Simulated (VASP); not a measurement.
# LiH (Pm-3m) in VASP: dielectric tensor with r2SCAN

Aim: the dielectric tensor of LiH with r2SCAN.

Program: VASP 6.6.1. These are calculated values, not measurements. Logs are shortened: lines on timing, memory, paths and dates and some standing lists are left out, and cuts for length are marked.

## (1) Starting point

Symmetry: Pm-3m, No. 221, cubic system. The conventional cell has a = 2.502 Å, b = 2.502 Å, c = 2.502 Å, α = 90.00°, β = 90.00°, γ = 90.00°. Li (site symmetry m-3m) is surrounded by 8 H at 2.17 Å. H (site symmetry m-3m) has 8 Li at 2.17 Å as nearest neighbours.

The cell was built by a generator and needn't be a form met in nature.

## (2) Dielectric tensor, r2SCAN

File INCAR:

```
PREC = Accurate
ENCUT = 520
EDIFF = 1E-8
ISMEAR = 0
SIGMA = 0.01
LREAL = F
LASPH = T
NELM = 100
ALGO = Normal
ISIF = 2
LWAVE = F
LCHARG = F
METAGGA = R2SCAN
LMIXTAU = T
LCALCEPS = T
```

File KPOINTS:

```
regular mesh
0
Gamma
  8 8 8
```

File POSCAR:

```
LiH
1.0
    2.5016587118      0.0000000000      0.0000000000
    0.0000000000      2.5016587118      0.0000000000
    0.0000000000      0.0000000000      2.5016587118
Li H
1 1
Direct
    0.0000000000      0.0000000000      0.0000000000
    0.5000000000      0.5000000000      0.5000000000
```

Potentials or basis: VASP PAW PBE potentials, release 64 (Li_sv, H).

The run is started by

```bash
> cat potpaw_PBE.64/Li_sv/POTCAR potpaw_PBE.64/H/POTCAR > POTCAR
> mpirun -np 1 vasp_std > vasp.out
```

OUTCAR:

```text
PREC = Accurate
   ENCUT = 520
   EDIFF = 1E-8
   ISMEAR = 0
   LREAL = F
   LASPH = T
   NELM = 100
   ISIF = 2
   METAGGA = R2SCAN

 ion  position               nearest neighbor table
   1  0.000  0.000  0.000-
   2  0.500  0.500  0.500-

  LATTYP: Found a simple cubic cell.
 ALAT       =     2.5016587118

  Lattice vectors:

 A1 = (   2.5016587118,   0.0000000000,   0.0000000000)
 A2 = (   0.0000000000,   2.5016587118,   0.0000000000)
 A3 = (   0.0000000000,   0.0000000000,   2.5016587118)

Analysis of symmetry for initial positions (statically):
=====================================================================
 Subroutine PRICEL returns:
 Original cell was already a primitive cell.

 Routine SETGRP: Setting up the symmetry group for a
 simple cubic supercell.

 Subroutine GETGRP returns: Found 48 space group operations
 (whereof 48 operations were pure point group operations)
 out of a pool of 48 trial point group operations.

The static configuration has the point symmetry O_h .

Analysis of symmetry for dynamics (positions and initial velocities):
=====================================================================
 Subroutine PRICEL returns:
 Original cell was already a primitive cell.

 Routine SETGRP: Setting up the symmetry group for a
 simple cubic supercell.

 Subroutine GETGRP returns: Found 48 space group operations
 (whereof 48 operations were pure point group operations)
 out of a pool of 48 trial point group operations.

The dynamic configuration has the point symmetry O_h .

 Subroutine INISYM returns: Found 48 space group operations
 (whereof 48 operations are pure point group operations),
 and found     1 'primitive' translations

----------------------------------------------------------------------------------------

                                     Primitive cell

  volume of cell :      15.6561

  direct lattice vectors                    reciprocal lattice vectors
     2.501658712  0.000000000  0.000000000     0.399734782  0.000000000  0.000000000
     0.000000000  2.501658712  0.000000000     0.000000000  0.399734782  0.000000000
     0.000000000  0.000000000  2.501658712     0.000000000  0.000000000  0.399734782

  length of vectors
     2.501658712  2.501658712  2.501658712     0.399734782  0.399734782  0.399734782

  position of ions in fractional coordinates (direct lattice)
     0.000000000  0.000000000  0.000000000
     0.500000000  0.500000000  0.500000000

  ion indices of the primitive-cell ions
   primitive index   ion index
                 1           1
                 2           2

----------------------------------------------------------------------------------------

 KPOINTS: regular mesh

Automatic generation of k-mesh.
 Grid dimensions read from file:
 generate k-points for:    8    8    8

 Generating k-lattice:

  Cartesian coordinates                     Fractional coordinates (reciprocal lattice)
     0.049966848  0.000000000  0.000000000     0.125000000  0.000000000  0.000000000
     0.000000000  0.049966848  0.000000000     0.000000000  0.125000000  0.000000000
     0.000000000  0.000000000  0.049966848     0.000000000  0.000000000  0.125000000

  Length of vectors
     0.049966848  0.049966848  0.049966848

  Shift w.r.t. Gamma in fractional coordinates (k-lattice)
     0.000000000  0.000000000  0.000000000

 Subroutine IBZKPT returns following result:
 ===========================================

 Found     35 irreducible k-points:

 Following reciprocal coordinates:
            Coordinates               Weight
  0.000000  0.000000  0.000000      1.000000
  0.125000  0.000000  0.000000      6.000000
  0.250000  0.000000  0.000000      6.000000
  0.375000  0.000000  0.000000      6.000000
  0.500000  0.000000  0.000000      3.000000
  0.125000  0.125000  0.000000     12.000000
[... 16 lines left out ...]
  0.375000  0.375000  0.125000     24.000000
  0.500000  0.375000  0.125000     24.000000
 [... further k-points ...]
   k-points           NKPTS =     35   k-points in BZ     NKDIM =     35   number of bands    NBANDS=      6
   number of dos      NEDOS =    301   number of ions     NIONS =      2
   total plane-waves  NPLWV =   8000
   dimension x,y,z NGX =    20 NGY =   20 NGZ =   20
   dimension x,y,z NGXF=    40 NGYF=   40 NGZF=   40
   ions per type =               1   1
   NGX,Y,Z   is equivalent  to a cutoff of  13.29, 13.29, 13.29 a.u.
   NGXF,Y,Z  is equivalent  to a cutoff of  26.58, 26.58, 26.58 a.u.
 SYSTEM =  unknown system
   PREC   = accura    normal or accurate (medium, high low for compatibility)
   ISTART =      0    job   : 0-new  1-cont  2-samecut
   ICHARG =      2    charge: 1-file 2-atom 10-const
   ISPIN  =      1    spin polarized calculation?
   LNONCOLLINEAR =      F non collinear calculations
   LSORBIT =      F    spin-orbit coupling
   LASPH  =      T    aspherical Exc in radial PAW
   ENCUT  =  520.0 eV  38.22 Ry    6.18 a.u.   4.65  4.65  4.65*2*pi/ulx,y,z
   NELM   =    100;   NELMIN=  2; NELMDL= -5     # of ELM steps
   EDIFF  = 0.1E-07   stopping-criterion for ELM
   LREAL  =      F    real-space projection
   EDIFFG = 0.1E-06   stopping-criterion for IOM
   NSW    =      0    number of steps for IOM
   IBRION =     -1    ionic relax: 0-MD 1-quasi-New 2-CG
   NFREE  =      0    steps in history (QN), initial steepest desc. (CG)
   ISIF   =      2    stress and relaxation
   ISYM   =      2    0-nonsym 1-usesym 2-fastsym
   POTIM  = 0.5000    time-step for ionic-motion
   TEBEG  =    0.0;   TEEND  =   0.0 temperature during run
   PSTRESS=    0.0 pullay stress
   NELECT =       4.0000    total number of electrons
   NUPDOWN=      -1.0000    fix difference up-down
   EMIN   =  10.00;   EMAX   =-10.00  energy-range for DOS
   EFERMI =   0.00;   METHOD = LEGACY
   ISMEAR =     0;   SIGMA  =   0.01  broadening in eV -4-tet -1-fermi 0-gaus
   EFERMI_NEDOS =   21; number of points for ismear=-14 and -15
   IALGO  =     38    algorithm
   IMIX   =      4    mixing-type and parameters
     AMIX     =   0.40;   BMIX     =  1.00
     AMIX_MAG =   1.60;   BMIX_MAG =  1.00
  volume/ion in A,a.u.               =       7.83        52.83
  Fermi-wavevector in a.u.,A,eV,Ry     =   1.038804  1.963054 14.682222  1.079113
  Thomas-Fermi vector in A             =   2.173305
   LORBIT       =      0    0 simple, 1 ext, 2 COOP (PROOUT), +10 PAW based schemes
   METAGGA = R2SCAN    functional components
   LHFCALC =     F    Hartree Fock is set to
   AEXX    =    0.0000 exact exchange contribution
   IVDW    =     0    specifies the selected vdW correction
   LEPSILON=     F    determine dielectric tensor
   LRPA    =     F    only Hartree local field effects (RPA)
   LRPA       =     F
 non-spin polarized calculation
 Gauss-broadening in eV      SIGMA  =   0.01
  energy-cutoff  :      520.00
  volume of cell :       15.66
 maximum number of plane-waves:       441
 NGX is ok and might be reduce to    20
   NGX =  9   NGY =  9   NGZ =  9

 number of electron       4.0000012 magnetization

 Free energy of the ion-electron system (eV)
  ---------------------------------------------------
  ext. energy  EPLUGINS =         0.00000000
  ---------------------------------------------------
  free energy    TOTEN  =        -6.31366690 eV

  energy without entropy =       -6.31366690  energy(sigma->0) =       -6.31366690

 E-fermi :   3.6013     XC(G=0):  -9.0250

 val. band max:        3.4793580478   @ k =   0.5000   0.5000   0.5000
 cond. band min:   10000.0000000000   @ k =   0.0000   0.0000   0.0000
 fundamental gap:   9996.5206419522
 Fermi energy:         3.6012603056

 k-point     1 :       0.0000    0.0000    0.0000
  band No.  band energies     occupation
      1     -46.3190      2.00000
      2      -5.6403      2.00000
      3   10000.0000      0.00000
      4   10000.0000      0.00000
      5   10000.0000      0.00000
      6   10000.0000      0.00000

 k-point     2 :       0.1250    0.0000    0.0000
  band No.  band energies     occupation
      1     -46.3117      2.00000
      2      -5.3982      2.00000
      3   10000.0000      0.00000
      4   10000.0000      0.00000
      5   10000.0000      0.00000
      6   10000.0000      0.00000
[... 190 lines left out ...]
 k-point    24 :       0.5000    0.3750    0.1250
  band No.  band energies     occupation
      1     -46.2244      2.00000
      2      -0.1419      2.00000
      3   10000.0000      0.00000
      4   10000.0000      0.00000
      5   10000.0000      0.00000
      6   10000.0000      0.00000

 [... further k-points ...]

------------------------ aborting loop because EDIFF is reached ----------------------------------------

            Ionic dipole moment: p[ion]=(    -1.25083    -1.25083    -1.25083 ) |e| Angst

 Total electronic dipole moment: p[elc]=(    -2.50166    -2.50166    -2.49899 ) |e| Angst

 MACROSCOPIC STATIC DIELECTRIC TENSOR (including local field effects)
 ------------------------------------------------------
           4.081230     0.000000     0.000000
           0.000000     4.081230    -0.000000
           0.000000     0.000000     4.081230
 ------------------------------------------------------

 PIEZOELECTRIC TENSOR (including local field effects) (e Angst)
          XX          YY          ZZ          XY          YZ          ZX
  --------------------------------------------------------------------------------
  x     0.00000     0.00000     0.00000     0.00000     0.00000     0.00000
  y     0.00000     0.00000     0.00000     0.00000     0.00000     0.00000
  z     0.00000     0.00000     0.00000     0.00000     0.00000     0.00000

 PIEZOELECTRIC TENSOR (including local field effects) (C/m^2)
          XX          YY          ZZ          XY          YZ          ZX
  --------------------------------------------------------------------------------
  x     0.00000     0.00000     0.00000     0.00000     0.00000     0.00000
  y     0.00000     0.00000     0.00000     0.00000     0.00000     0.00000
  z     0.00000     0.00000     0.00000     0.00000     0.00000     0.00000

 BORN EFFECTIVE CHARGES (including local field effects) (in |e|, cummulative output)
 ---------------------------------------------------------------------------------
 ion    1
    1     1.09186    -0.00000     0.00000
    2    -0.00000     1.09186     0.00000
    3     0.00000     0.00000     1.09186
 ion    2
    1    -1.09186     0.00000     0.00000
    2     0.00000    -1.09186    -0.00000
    3    -0.00000    -0.00000    -1.09186

  FORCE on cell =-STRESS in cart. coord.  units (eV):
  Direction    XX          YY          ZZ          XY          YZ          ZX
  --------------------------------------------------------------------------------------
  -------------------------------------------------------------------------------------
  Total       -0.0468747     -0.0468747     -0.0468747     -0.0000000      0.0000000     -0.0000000
  in kB       -4.7969466     -4.7969466     -4.7969466     -0.0000000      0.0000000     -0.0000000
  external PRESSURE =      -4.7969466 kB  Pullay stress =       0.0000000 kB

 VOLUME and BASIS-vectors are now :
 -----------------------------------------------------------------------------
  energy-cutoff  :      520.00
  volume of cell :       15.66
      direct lattice vectors                 reciprocal lattice vectors
     2.501658712  0.000000000  0.000000000     0.399734782  0.000000000  0.000000000
     0.000000000  2.501658712  0.000000000     0.000000000  0.399734782  0.000000000
     0.000000000  0.000000000  2.501658712     0.000000000  0.000000000  0.399734782

 POSITION                                       TOTAL-FORCE (eV/Angst)
 -----------------------------------------------------------------------------------
      0.00000      0.00000      0.00000         0.000000      0.000000      0.000000
      1.25083      1.25083      1.25083         0.000000      0.000000      0.000000
 -----------------------------------------------------------------------------------
    total drift:                                0.000000      0.000000      0.000000

  FREE ENERGIE OF THE ION-ELECTRON SYSTEM (eV)
  ---------------------------------------------------
  free  energy   TOTEN  =        -6.3136669023 eV

  energy  without entropy=       -6.3136669023  energy(sigma->0) =       -6.31366690
```

Wall time 4.4 min (1 thread of Intel Xeon Platinum 8488C (Sapphire Rapids), shared host); peak memory 0.15 GiB.

Results:

- Band gap on the k mesh: 1.30 eV, indirect (least direct gap 4.89 eV)
- Electronic dielectric tensor (diagonal): 4.08
- Born charges (mean of the diagonal): Li +1.09; H -1.09 e

Electronic dielectric tensor:
```
4.08 0.00 0.00
0.00 4.08 0.00
0.00 0.00 4.08
```

Born effective charge tensors (e):
atom 1, Li
```
1.09 0.00 0.00
0.00 1.09 0.00
0.00 0.00 1.09
```
atom 2, H
```
-1.09  0.00  0.00
 0.00 -1.09  0.00
 0.00  0.00 -1.09
```

Dipole moments of the cell (e·Å, modulo the quantum; the electronic one includes what the last applied field induces): ionic -1.251, -1.251, -1.251; electronic -2.502, -2.502, -2.499

Caveat: the cutoff is under 1.25 times the usual one of these potentials, so pressure, stress and relaxed cells hold a basis-set (Pulay) error; the PAW data sets were made with another functional, which shifts forces and pressure a little. r2SCAN opens gaps a little over a GGA but as a rule still falls short of measured ones.

Where the log of VASP gives a gap of about 10000 eV, its empty bands hold a placeholder energy. The results here don't use that gap.

A second look at the settings:

There is a warning in the output of the VASP run above:

```
One or more components of EFIELD_PEAD are too large for comfort. In
all probability, you are too near to the onset of Zener tunneling.
Possible SOLUTIONS:
) Choose a smaller electric field.
) Use a less dense grid of k-points.
```

The finite field is too strong for this gap and k mesh. Near the onset of Zener tunnelling the polarised state is no longer stable, and the response needn't be linear. A weaker field also needs a tight EDIFF, as the signal shrinks with it.

So the calculation was run again with this line in the INCAR, and nothing else changed:

```
EFIELD_PEAD = 0.002 0.002 0.002
```

The warning no longer appears.

|  | first run | second run |
| --- | --- | --- |
| electronic dielectric constant, mean of the diagonal | 4.08 | 4.11 |
| largest Born charge in size, mean of the diagonal (e) | 1.09 | 1.06 |

With the change the largest Born charge falls by 0.03 e. The weaker field's signal is nearer the noise of the electronic convergence, so the difference is a guide to the uncertainty rather than a correction.

Both runs used VASP 6.6.1, the later one in a build with local bug fixes that don't change this comparison. The second took 122 s on one core of an Intel Xeon Platinum 8375C, on a shared host.
